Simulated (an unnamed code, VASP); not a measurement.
# SiS2: VASP beside the unnamed code, part 2 of 2

One calculation is typed for both programs; each brings its own data sets. How far apart do they land? Of the first pair: The structure shown is the start of the unnamed-code relaxation below; VASP solves that cell, so the two are compared at the walk's first step.

VASP 6.6.1 and the unnamed code.

So far: Starting point; the unnamed code: relaxation, PBE; VASP: single point, PBE, start cell, pair 1.

### 3. VASP: single point, PBE, start cell, pair 1 (continued)

Level of this step: PBE; plane waves and PAW (S, Si) (VASP).

Numbers of over 12 decimals in the logs are rounded to 6 here.

Parts of OUTCAR (step 3):

```text
ion  position               nearest neighbor table
   1  0.667  0.333  0.370-   3 2.39   3 2.39   3 2.39
   2  0.333  0.667  0.277-   3 2.39   3 2.39   3 2.39
   3  0.000  0.000  0.324-   2 2.39   2 2.39   2 2.39   1 2.39   1 2.39   1 2.39

  LATTYP: Found a hexagonal cell.
 ALAT       =     3.4104280000
 C/A-ratio  =     8.5684688256

 Subroutine GETGRP returns: Found 12 space group operations
 (whereof  6 operations were pure point group operations)

The static configuration has the point symmetry C_3v.
 The point group associated with its full space group is D_3d.

 Found     12 irreducible k-points:

   k-points           NKPTS =     12   k-points in BZ     NKDIM =     12   number of bands    NBANDS=     14

   dimension x,y,z NGX =    24 NGY =   24 NGZ =  192
   dimension x,y,z NGXF=    48 NGYF=   48 NGZF=  384

   ENCUT  =  400.0 eV  29.40 Ry    5.42 a.u.   5.56  5.56 47.65*2*pi/ulx,y,z

   NELECT =      16.0000    total number of electrons

 k-points in reciprocal lattice and weights: Automatic mesh
   0.00000000  0.00000000  0.00000000       0.012
   0.11111111  0.00000000  0.00000000       0.074
   0.22222222  0.00000000  0.00000000       0.074
   0.33333333  0.00000000  0.00000000       0.074
   0.44444444  0.00000000  0.00000000       0.074
   0.11111111  0.11111111  0.00000000       0.074
   0.22222222  0.11111111  0.00000000       0.148
   0.33333333  0.11111111  0.00000000       0.148
   0.44444444  0.11111111  0.00000000       0.074
   0.22222222  0.22222222  0.00000000       0.074
   0.33333333  0.22222222  0.00000000       0.148
   0.33333333  0.33333333  0.00000000       0.025

 dipolmoment           0.000000      0.000000     -0.000002 electrons x Angstroem

 average (electrostatic) potential at core
       1 -94.9927       2 -94.9926       3 -94.1637

 E-fermi :  -3.7570

 k-point     1 :       0.0000    0.0000    0.0000
  band No.  band energies     occupation
    ...
      4      -5.3329      2.00000
      5      -4.8401      2.00000
      6      -4.8401      2.00000
      7      -4.8244      2.00000
      8      -4.8244      2.00000
      9      -1.3576      0.00000
     10      -0.2497      0.00000
     11       0.5223      0.00000
     12       0.5223      0.00000
     13       1.6213      0.00000
    ...

 k-point     2 :       0.1111    0.0000    0.0000
  band No.  band energies     occupation
    ...
      4      -6.2506      2.00000
      5      -5.5224      2.00000
      6      -5.2914      2.00000
      7      -5.2209      2.00000
      8      -4.4745      2.00000
      9      -0.9219      0.00000
     10       0.2346      0.00000
     11       0.8381      0.00000
     12       0.8704      0.00000
     13       1.9204      0.00000
    ...

 k-point     3 :       0.2222    0.0000    0.0000
  band No.  band energies     occupation
    ...
      4      -7.9397      2.00000
      5      -6.3871      2.00000
      6      -6.2442      2.00000
      7      -5.1575      2.00000
      8      -4.5320      2.00000
      9      -1.5717      0.00000
     10       0.8195      0.00000
     11       1.5455      0.00000
     12       1.7871      0.00000
     13       2.2179      0.00000
    ...

  Total       -3.0229767     -3.0229761     -2.1031521     -0.0000000     -0.0000000      0.0000000
  in kB      -16.4545083    -16.4545051    -11.4477676     -0.0000000     -0.0000000      0.0000000
  external PRESSURE =     -14.7855937 kB  Pullay stress =       0.0000000 kB

  energy-cutoff  :      400.00
  volume of cell :      294.35
      direct lattice vectors                 reciprocal lattice vectors
     3.410428000  0.000000000  0.000000000     0.293218329  0.169289698  0.000000000
    -1.705214000  2.953517000  0.000000000     0.000000000  0.338579395  0.000000000
     0.000000000  0.000000000 29.222146000     0.000000000  0.000000000  0.034220622

 POSITION                                       TOTAL-FORCE (eV/Angst)
 -----------------------------------------------------------------------------------
      1.70521      0.98451     10.81651         0.000000     -0.000000     -0.770029
      0.00000      1.96901      8.10544        -0.000000      0.000000      0.770029
      0.00000      0.00000      9.46098        -0.000000      0.000000     -0.000000
 -----------------------------------------------------------------------------------
    total drift:                               -0.000000      0.000000     -0.000835

  FREE ENERGIE OF THE ION-ELECTRON SYSTEM (eV)
  ---------------------------------------------------
  free  energy   TOTEN  =       -15.1892556481 eV

  energy  without entropy=      -15.1892554714  energy(sigma->0) =      -15.18925556

 vacuum level on the upper side and lower side of the slab         2.153         2.153

 total charge
# of ion       s       p       d       tot
------------------------------------------
    1        1.359   2.334   0.000   3.693
    2        1.359   2.334   0.000   3.693
    3        0.670   0.723   0.000   1.393
--------------------------------------------------
tot          3.388   5.390   0.000   8.778

[... 3 further parts left out ...]
```

The gap is read on the k-mesh alone, so it is an upper bound where the band edges lie off the mesh.

### 4. Differences

Known differences besides the potentials themselves: the unnamed code cuts the interaction across the vacuum, VASP repeats the sheet with a dipole correction (LDIPOL); the unnamed code takes its cutoff from its data sets, VASP runs at 400 eV. Total energies have different zeros and are not compared.

Forces (eV/Å; atoms numbered as in POSCAR):

| atom | unnamed code x, y, z | VASP x, y, z |
| --- | --- | --- |
| S1 | 0.000, 0.000, -0.756 | 0.000, 0.000, -0.770 |
| S2 | 0.000, 0.000, 0.756 | 0.000, 0.000, 0.770 |
| Si3 | 0.000, 0.000, 0.000 | 0.000, 0.000, 0.000 |

The forces differ by 6.5 meV/Å r.m.s., which is 1.8 % of the r.m.s. force of 0.363 eV/Å (both taken over all components). Where the cell holds vacuum, a pressure given here is an average over it and none of the material.

### 5. The unnamed code: relaxation, PBE

This run makes the geometry at which the two programs are then compared.

The structure compared here is the end of the unnamed-code relaxation.

This is the run of step 2 again, met here at its other cell.

### 6. VASP: single point, PBE, relaxed cell, pair 2

The same cell, functional, mesh and smearing now go to VASP, with its own data sets.

Contents of INCAR:

```
SYSTEM = SiS2
PREC = Accurate
ENCUT = 400
EDIFF = 1E-06
NELM = 120
ISMEAR = -1
SIGMA = 0.05
LREAL = .FALSE.
ALGO = Normal
GGA = PE
NBANDS = 14
LORBIT = 11
LWAVE = .FALSE.
LCHARG = .FALSE.
ISIF = 2
LDIPOL = .TRUE.
IDIPOL = 3
DIPOL = 0.5 0.5 0.324
LVHAR = .TRUE.
LASPH = .TRUE.
GGA_COMPAT = .FALSE.
EFERMI = MIDGAP
NELMDL = -8
```

Contents of POSCAR:

```
SiS2
1.0
    3.3008255035      0.0000000000      0.0000000000
   -1.6504127518      2.8585987395      0.0000000000
    0.0000000000      0.0000000000     29.2221455241
S Si
2 1
Direct
    0.6666666667      0.3333333333      0.3690492900
    0.3333333333      0.6666666667      0.2784718352
    0.0000000000      0.0000000000      0.3237605626
```

Contents of KPOINTS:

```
Automatic mesh
0
Gamma
9 9 1
0 0 0
```

Potentials, in the order of the species: S and Si (PBE family, release 64).

Command:

```bash
mpirun -np 1 vasp_std
```

The log of the run:

```text
[... set-up lines as in an earlier step ...]
 entering main loop
       N       E                     dE             d eps       ncg     rms          rms(c)
DAV:   1     0.121604062688E+03    0.12160E+03   -0.42793E+03   336   0.640E+02
DAV:   2     0.374645544355E-02   -0.12160E+03   -0.11097E+03   574   0.139E+02
DAV:   3    -0.151877227781E+02   -0.15191E+02   -0.14622E+02   484   0.629E+01
DAV:   4    -0.155915353970E+02   -0.40381E+00   -0.40259E+00   442   0.124E+01
[...]
DAV:  23    -0.153196826660E+02   -0.22656E-05   -0.40262E-08   360   0.608E-04    0.718E-04
DAV:  24    -0.153196839908E+02   -0.13248E-05   -0.18572E-08   342   0.456E-04    0.210E-04
DAV:  25    -0.153196844768E+02   -0.48601E-06   -0.80856E-09   354   0.287E-04
   1 F= -.15319684E+02 E0= -.15319684E+02  d E =-.846569E-07
```

OUTCAR, selected parts (step 6):

```text
  Total       -0.0796115     -0.0796115     -0.0628467      0.0000000      0.0000000     -0.0000000
  in kB       -0.4625923     -0.4625923     -0.3651788      0.0000000      0.0000000     -0.0000000
  external PRESSURE =      -0.4301211 kB  Pullay stress =       0.0000000 kB

 POSITION                                       TOTAL-FORCE (eV/Angst)
 -----------------------------------------------------------------------------------
      1.65041      0.95287     10.78441         0.000000      0.000000     -0.016626
     -0.00000      1.90573      8.13754        -0.000000      0.000000      0.016626
      0.00000      0.00000      9.46098         0.000000      0.000000      0.000000
 -----------------------------------------------------------------------------------
    total drift:                                0.000000      0.000000     -0.000037

  FREE ENERGIE OF THE ION-ELECTRON SYSTEM (eV)
  ---------------------------------------------------
  free  energy   TOTEN  =       -15.3196844768 eV

  energy  without entropy=      -15.3196843922  energy(sigma->0) =      -15.31968443

[... 1 part as in an earlier step ...]

[... 2 further parts left out ...]
[key lines of the parts left out:]
E-fermi :  -3.4402
```

### 7. Comparison

Both answers:

| quantity | unnamed code | VASP | difference |
| --- | --- | --- | --- |
| gap on the k mesh (eV) | 1.495 | 1.493 | +0.003 |

The largest component of a force difference here is 18 meV/Å. A gap on the mesh is an upper bound, since the band edges may lie between its points. Where the cell holds vacuum, a pressure given here is an average over it and none of the material.

### 8. Summary of results

```yaml
r_m_s_force_difference_single_point_pbe_start_cell_pair_1: 1.8 % of the r.m.s. force
difference_in_gap_on_the_k_mesh_single_point_pbe_relaxed_cell_pair_2: 0.0025 eV
r_m_s_force_difference_single_point_pbe_relaxed_cell_pair_2: 8.5 meV/Å
```

The r.m.s. force difference is 8.5 meV/Å (single point, PBE, relaxed cell, pair 2), within the 12 meV/Å picked in this series as the mark of a large difference. 1 further pair of this series is not shown here. How closely two codes agree says nothing of how well the functional describes the real material.

[Lines on the potential files, build, host, timing and source positions are cut from VASP's logs without a mark.]

[Logs are printed without paths, hosts, clocks, repeated set-up lines and the standing remarks that a program may print on its own settings, such as how far it seeks lower states.]

[Hosts, paths, dates, database ids (printed as entryN), source tags and the programs' standing remarks are cut or masked in the printed files.]

[VASP runs that did not converge can be left out without a line of their own.]
